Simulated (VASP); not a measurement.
# SiC (F-43m) in VASP: a series of runs

The runs below take SiC through G0W0 quasiparticle levels, with PBE.

Everything below comes from runs of VASP 6.6.1. Logs are shortened: lines on timing, memory, paths and dates and some standing lists are left out, and cuts for length are marked.

## Step 1: The cell of the first run

Symmetry: F-43m, No. 216, cubic system. Conventional cell: a = 4.358 Å, b = 4.358 Å, c = 4.358 Å, α = 90.00°, β = 90.00°, γ = 90.00°. Within 2.5 Å of Si (site symmetry -43m) lie 4 C at 1.89 Å. Within 2.5 Å of C (site symmetry -43m) lie 4 Si at 1.89 Å.

## Step 2: G0W0 quasiparticle levels, PBE

The input, POSCAR:

```
SiC
1.0
    0.0000000000      2.1790000000      2.1790000000
    2.1790000000      0.0000000000      2.1790000000
    2.1790000000      2.1790000000      0.0000000000
Si C
1 1
Direct
    0.0000000000      0.0000000000      0.0000000000
    0.2500000000      0.2500000000      0.2500000000
```

The input, INCAR.step1:

```
SYSTEM = SiC
ALGO = Normal
EDIFF = 1E-8
ENCUT = 500
GGA = PE
ISMEAR = 0
LASPH = .TRUE.
LCHARG = .FALSE.
LREAL = .FALSE.
LWAVE = .TRUE.
NELM = 100
PREC = Accurate
SIGMA = 0.01
```

The input, INCAR.step2:

```
SYSTEM = SiC
ALGO = Exact
EDIFF = 1E-8
ENCUT = 500
GGA = PE
ISMEAR = 0
ISTART = 1
LASPH = .TRUE.
LCHARG = .FALSE.
LOPTICS = .TRUE.
LREAL = .FALSE.
LWAVE = .TRUE.
NBANDS = 208
NELM = 1
PREC = Accurate
SIGMA = 0.01
```

The input, INCAR.step3:

```
SYSTEM = SiC
ALGO = EVGW0
EDIFF = 1E-8
ENCUT = 500
ENCUTGW = 180.0
GGA = PE
ISMEAR = 0
ISTART = 1
LASPH = .TRUE.
LCHARG = .FALSE.
LREAL = .FALSE.
LWAVE = .FALSE.
NBANDS = 208
NBANDSGW = 12
NELMGW = 1
NOMEGA = 48
PREC = Accurate
PRECFOCK = Fast
SIGMA = 0.01
```

The input, KPOINTS:

```
k-points
0
G
  2 2 2
  0 0 0
```

Potentials or basis: VASP PAW PBE potentials, release 64 (Si_GW, C_GW).

The run is started by

```
> cat potpaw_PBE.64/Si_GW/POTCAR potpaw_PBE.64/C_GW/POTCAR > POTCAR
> cp INCAR.step1 INCAR
> mpirun -np 1 vasp_std > vasp.out
> cp INCAR.step2 INCAR
> mpirun -np 1 vasp_std > vasp.out
> cp INCAR.step3 INCAR
> mpirun -np 1 vasp_std > vasp.out
```

OUTCAR:

```text
SYSTEM = SiC
   EDIFF = 1E-8
   ENCUT = 500
   ENCUTGW = 180.0
   GGA = PE
   ISMEAR = 0
   ISTART = 1
   LASPH = .TRUE.
   LREAL = .FALSE.
   NELMGW = 1
   PREC = Accurate
   PRECFOCK = Fast

 ion  position               nearest neighbor table
   1  0.000  0.000  0.000-   2 1.89   2 1.89   2 1.89   2 1.89
   2  0.250  0.250  0.250-   1 1.89   1 1.89   1 1.89   1 1.89

  LATTYP: Found a face centered cubic cell.
 ALAT       =     4.3580000000

  Lattice vectors:

 A1 = (   0.0000000000,   2.1790000000,   2.1790000000)
 A2 = (   2.1790000000,   0.0000000000,   2.1790000000)
 A3 = (   2.1790000000,   2.1790000000,   0.0000000000)

Analysis of symmetry for initial positions (statically):
=====================================================================
 Subroutine PRICEL returns:
 Original cell was already a primitive cell.

 Routine SETGRP: Setting up the symmetry group for a
 face centered cubic supercell.

 Subroutine GETGRP returns: Found 24 space group operations
 (whereof 24 operations were pure point group operations)
 out of a pool of 48 trial point group operations.

The static configuration has the point symmetry T_d .

Analysis of symmetry for dynamics (positions and initial velocities):
=====================================================================
 Subroutine PRICEL returns:
 Original cell was already a primitive cell.

 Routine SETGRP: Setting up the symmetry group for a
 face centered cubic supercell.

 Subroutine GETGRP returns: Found 24 space group operations
 (whereof 24 operations were pure point group operations)
 out of a pool of 48 trial point group operations.

The dynamic configuration has the point symmetry T_d .

 Subroutine INISYM returns: Found 24 space group operations
 (whereof 24 operations are pure point group operations),
 and found     1 'primitive' translations

----------------------------------------------------------------------------------------

                                     Primitive cell

  volume of cell :      20.6920

  direct lattice vectors                    reciprocal lattice vectors
     0.000000000  2.179000000  2.179000000    -0.229463056  0.229463056  0.229463056
     2.179000000  0.000000000  2.179000000     0.229463056 -0.229463056  0.229463056
     2.179000000  2.179000000  0.000000000     0.229463056  0.229463056 -0.229463056

  length of vectors
     3.081571352  3.081571352  3.081571352     0.397441672  0.397441672  0.397441672

  position of ions in fractional coordinates (direct lattice)
     0.000000000  0.000000000  0.000000000
     0.250000000  0.250000000  0.250000000

  ion indices of the primitive-cell ions
   primitive index   ion index
                 1           1
                 2           2

----------------------------------------------------------------------------------------

 KPOINTS: k-points

Automatic generation of k-mesh.
 Grid dimensions read from file:
 generate k-points for:    2    2    2

 Generating k-lattice:

  Cartesian coordinates                     Fractional coordinates (reciprocal lattice)
    -0.114731528  0.114731528  0.114731528     0.500000000  0.000000000  0.000000000
     0.114731528 -0.114731528  0.114731528     0.000000000  0.500000000  0.000000000
     0.114731528  0.114731528 -0.114731528     0.000000000  0.000000000  0.500000000

  Length of vectors
     0.198720836  0.198720836  0.198720836

  Shift w.r.t. Gamma in fractional coordinates (k-lattice)
     0.000000000  0.000000000  0.000000000

 Subroutine IBZKPT returns following result:
 ===========================================

 Found      3 irreducible k-points:

 Following reciprocal coordinates:
            Coordinates               Weight
  0.000000  0.000000  0.000000      1.000000
  0.500000  0.000000  0.000000      4.000000
  0.500000  0.500000  0.000000      3.000000
   k-points           NKPTS =      3   k-points in BZ     NKDIM =      8   number of bands    NBANDS=    208
   number of dos      NEDOS =    301   number of ions     NIONS =      2
   total plane-waves  NPLWV =  13824
   dimension x,y,z NGX =    24 NGY =   24 NGZ =   24
   dimension x,y,z NGXF=    48 NGYF=   48 NGZF=   48
   ions per type =               1   1
   NGX,Y,Z   is equivalent  to a cutoff of  12.95, 12.95, 12.95 a.u.
   NGXF,Y,Z  is equivalent  to a cutoff of  25.90, 25.90, 25.90 a.u.
 SYSTEM =  SiC
   PREC   = accura    normal or accurate (medium, high low for compatibility)
   ISTART =      1    job   : 0-new  1-cont  2-samecut
   ICHARG =      0    charge: 1-file 2-atom 10-const
   ISPIN  =      1    spin polarized calculation?
   LNONCOLLINEAR =      F non collinear calculations
   LSORBIT =      F    spin-orbit coupling
   LASPH  =      T    aspherical Exc in radial PAW
   ENCUT  =  500.0 eV  36.75 Ry    6.06 a.u.   5.62  5.62  5.62*2*pi/ulx,y,z
   NELM   =     60;   NELMIN=  2; NELMDL=  0     # of ELM steps
   EDIFF  = 0.1E-07   stopping-criterion for ELM
   LREAL  =      F    real-space projection
   EDIFFG = 0.1E-06   stopping-criterion for IOM
   NSW    =      0    number of steps for IOM
   IBRION =     -1    ionic relax: 0-MD 1-quasi-New 2-CG
   NFREE  =      0    steps in history (QN), initial steepest desc. (CG)
   ISIF   =      0    stress and relaxation
   ISYM   =      3    0-nonsym 1-usesym 2-fastsym
   POTIM  = 0.5000    time-step for ionic-motion
   TEBEG  =    0.0;   TEEND  =   0.0 temperature during run
   PSTRESS=    0.0 pullay stress
   NELECT =       8.0000    total number of electrons
   NUPDOWN=      -1.0000    fix difference up-down
   EMIN   =  10.00;   EMAX   =-10.00  energy-range for DOS
   EFERMI =   0.00;   METHOD = LEGACY
   ISMEAR =     0;   SIGMA  =   0.01  broadening in eV -4-tet -1-fermi 0-gaus
   EFERMI_NEDOS =   21; number of points for ismear=-14 and -15
   IALGO  =     38    algorithm
   IMIX   =      4    mixing-type and parameters
     AMIX     =   0.40;   BMIX     =  1.00
     AMIX_MAG =   1.60;   BMIX_MAG =  1.00
  volume/ion in A,a.u.               =      10.35        69.82
  Fermi-wavevector in a.u.,A,eV,Ry     =   1.192626  2.253736 19.352338  1.422357
  Thomas-Fermi vector in A             =   2.328660
   LORBIT       =      0    0 simple, 1 ext, 2 COOP (PROOUT), +10 PAW based schemes
   GGA     = PE    functional components
   LHFCALC =     T    Hartree Fock is set to
   PRECFOCK=fast      Normal, Fast or Accurate (Low or Medium for compatibility)
   ENCUT4O =  -1.0   cutoff for four orbital integrals eV
   NKREDX  =     1    reduce k-point grid by
   NKREDY  =     1    reduce k-point grid by
   NKREDZ  =     1    reduce k-point grid by
   AEXX    =    1.0000 exact exchange contribution
   HFSCREEN=    0.0000 screening length (either q_TF or 0.3 A-1)
   HFSCREENC=   0.0000 screening length for correlation (either q_TF or 0.3 A-1)
   ENCUTFOCK=  -1.0 apply spherical cutoff to Coloumb kernel
   IVDW    =     0    specifies the selected vdW correction
   LEPSILON=     F    determine dielectric tensor
   LRPA    =     F    only Hartree local field effects (RPA)
   LRPAFORCE           =     F    calculate RPA forces
   ENCUTGW             = 180.0    cutoff for response function in eV
   ENCUTGWSOFT         = 144.0    soft cutoff for Coulomb kernel in GW response function in eV
   ENCUTLF             =  -1.0    cutoff for local field effects
   NELMGW              =     1    number of iterations in solving QP/BSE equation
   NELMHF              =     1    number of iterations in the inner HF iteration
   NKREDLFX            =     1    NKREDLFY  =   1   NKREDLFZ  =   1
 non-spin polarized calculation
 Gauss-broadening in eV      SIGMA  =   0.01
  energy-cutoff  :      500.00
  volume of cell :       20.69
 maximum number of plane-waves:       544
 NGX is ok and might be reduce to    24
  NGX = 14; NGY = 14; NGZ = 14
   NGX = 11   NGY = 11   NGZ = 11
 maximum number of plane-waves:       116
 NGX is ok and might be reduce to    14

 QP shifts <psi_nk| G(iteration)W_0 |psi_nk>: iteration 1
 for sc-GW calculations column KS-energies equals QP-energies in previous step
 and V_xc(KS)=  KS-energies - (<T + V_ion + V_H > + <T+V_H+V_ion>^1  + <V_x>^1)

 k-point   1 :       0.0000    0.0000    0.0000
  band No.  KS-energies  QP-energies   sigma(KS)   V_xc(KS)     V^pw_x(r,r')   Z            occupation Imag(sigma)

      1      -7.3380      -8.7276     -14.6566     -12.6184     -21.3543       0.6818       2.0000       0.9860
      2       8.3135       7.5477     -15.8048     -14.8289     -18.8161       0.7847       2.0000       0.0652
      3       8.3135       7.5477     -15.8048     -14.8289     -18.8161       0.7847       2.0000       0.0652
      4       8.3135       7.5477     -15.8048     -14.8289     -18.8161       0.7847       2.0000       0.0652
      5      14.4716      14.6512     -12.8185     -13.0634      -6.3706       0.7337       0.0000      -0.1304
      6      15.1513      15.3831     -11.1429     -11.4411      -5.0772       0.7771       0.0000      -0.1493
      7      15.1513      15.3831     -11.1429     -11.4411      -5.0772       0.7771       0.0000      -0.1493
      8      15.1513      15.3831     -11.1429     -11.4411      -5.0772       0.7771       0.0000      -0.1493
      9      22.3472      22.7455     -10.8893     -11.3701      -4.3303       0.8284       0.0000      -0.2513
     10      22.3472      22.7455     -10.8893     -11.3701      -4.3303       0.8284       0.0000      -0.2513
     11      24.3769      24.2462      -9.6716      -9.5153      -2.5991       0.8365       0.0000      -0.6566
     12      25.1518      25.0546     -10.1458     -10.0281      -2.7489       0.8247       0.0000      -0.7413

 k-point   2 :       0.5000    0.0000    0.0000
  band No.  KS-energies  QP-energies   sigma(KS)   V_xc(KS)     V^pw_x(r,r')   Z            occupation Imag(sigma)

      1      -3.6651      -5.1383     -15.6719     -13.7288     -21.4486       0.7582       2.0000       0.9620
      2      -0.5401      -1.6450     -13.3320     -11.8950     -17.5133       0.7689       2.0000       0.3014
      3       7.1998       6.3677     -15.4742     -14.4169     -18.6216       0.7870       2.0000       0.0800
      4       7.1998       6.3677     -15.4742     -14.4169     -18.6216       0.7870       2.0000       0.0800
      5      13.4657      13.6076     -11.9566     -12.1365      -5.9560       0.7893       0.0000      -0.1448
      6      15.0726      15.2323     -10.7452     -10.9435      -4.7408       0.8058       0.0000      -0.1871
      7      15.0726      15.2323     -10.7452     -10.9435      -4.7408       0.8058       0.0000      -0.1871
      8      18.1838      18.1006     -11.4995     -11.3930      -4.6597       0.7804       0.0000      -0.3654
      9      24.3522      24.5224     -11.2777     -11.4937      -4.0658       0.7878       0.0000      -0.5496
     10      25.1414      25.5252     -10.9763     -11.4696      -3.5104       0.7781       0.0000      -0.6985
     11      25.1414      25.5252     -10.9763     -11.4696      -3.5104       0.7781       0.0000      -0.6985
     12      28.2771      28.7401     -11.6004     -12.1846      -4.3722       0.7926       0.0000      -0.5451

 k-point   3 :       0.5000    0.5000    0.0000
  band No.  KS-energies  QP-energies   sigma(KS)   V_xc(KS)     V^pw_x(r,r')   Z            occupation Imag(sigma)

      1      -2.1456      -3.5425     -15.9289     -14.2374     -21.5509       0.8259       2.0000       1.0705
      2       0.2166      -0.8458     -13.8165     -12.4200     -18.0020       0.7607       2.0000       0.2240
      3       4.9554       4.0030     -14.6686     -13.4480     -18.0643       0.7803       2.0000       0.0920
      4       4.9554       4.0030     -14.6686     -13.4480     -18.0643       0.7803       2.0000       0.0920
      5       9.2508       9.0905     -10.4852     -10.2857      -5.0882       0.8036       0.0000      -0.1291
      6      12.2235      12.2232     -10.6228     -10.6224      -5.0161       0.8208       0.0000      -0.1397
      7      22.1307      22.5632     -12.2563     -12.8135      -4.7278       0.7762       0.0000      -0.5912
      8      22.1307      22.5632     -12.2563     -12.8135      -4.7278       0.7762       0.0000      -0.5912
      9      23.1815      23.7792     -13.3407     -14.1375      -6.0009       0.7501       0.0000      -0.4456
     10      27.8744      28.2740     -10.5763     -11.0979      -2.8467       0.7659       0.0000      -0.8233
     11      30.1164      30.7140     -12.0312     -12.7827      -4.6705       0.7951       0.0000      -0.5608
     12      30.1164      30.7140     -12.0312     -12.7827      -4.6705       0.7951       0.0000      -0.5608
```

Run time: 27 s. Hardware: 1 thread of Intel Xeon 8259CL, shared host; peak memory 0.16 GiB.

What came out:

* Band gap on the k mesh, mean-field level: 0.94 eV, indirect (least direct gap 4.30 eV)
* Quasiparticle gap: 1.54 eV
* Least direct quasiparticle gap: 5.09 eV

Mean-field levels at points of the mesh, in eV from the valence-band top:
```
           k point  band 1  band 2  band 3  band 4  band 5  band 6  band 7  band 8
(0.00, 0.00, 0.00)  -15.65    0.00    0.00    0.00    6.16    6.84    6.84    6.84
(0.50, 0.00, 0.00)  -11.98   -8.85   -1.11   -1.11    5.15    6.76    6.76    9.87
(0.50, 0.50, 0.00)  -10.46   -8.10   -3.36   -3.36    0.94    3.91   13.82   13.82
```

Caveat: the k points lie up to 1.25 Å⁻¹ apart; screening cutoff and mesh are small and nothing is extrapolated, so the quasiparticle values aren't converged. A k mesh can miss the band edges.

(Continued in part 2 of 2.)

Follow-up:

There is a warning in the output of the VASP run above:

```
Automatic setting of frequency mesh for GW failed. Frequency mesh
properly not suitable for determining QP energies. Consider
increasing number of kpoints.
```

The frequency grid, with NOMEGA = 48 and OMEGAMAX left to VASP, is too coarse for a Kohn–Sham gap of 0.94 eV. The warning speaks of k-points, but it appears when OMEGAMAX/NOMEGA is more than about half the Kohn–Sham gap, and a denser frequency grid ends it on the same k mesh.

So the calculation was run again with these lines in the INCAR, all else as before:

```
NOMEGA = 96
OMEGAMAX = 30
```

The warning no longer appears. A third run, with NOMEGA = 192, tests whether that is enough.

|  | first run | second run | third run |
| --- | --- | --- | --- |
| quasiparticle gap (eV) | 1.54 | 1.53 | 1.59 |
| least direct quasiparticle gap (eV) | 5.09 | 5.10 | 5.11 |

The gap is not yet settled: the two finer grids differ by 0.06 eV. VASP's default broadening (CSHIFT) shrinks with the grid's spacing, so finer grids also sharpen the poles, and the three values, 1.53 to 1.59 eV, show the uncertainty from this source. The k mesh, the bands and the response cutoff are unchanged, so this says nothing about their convergence.

All runs used VASP 6.6.1, the later ones in a build with local bug fixes that don't change this comparison. The second took 7.5 s on one core of an Intel Xeon 6975P-C, on a shared host.
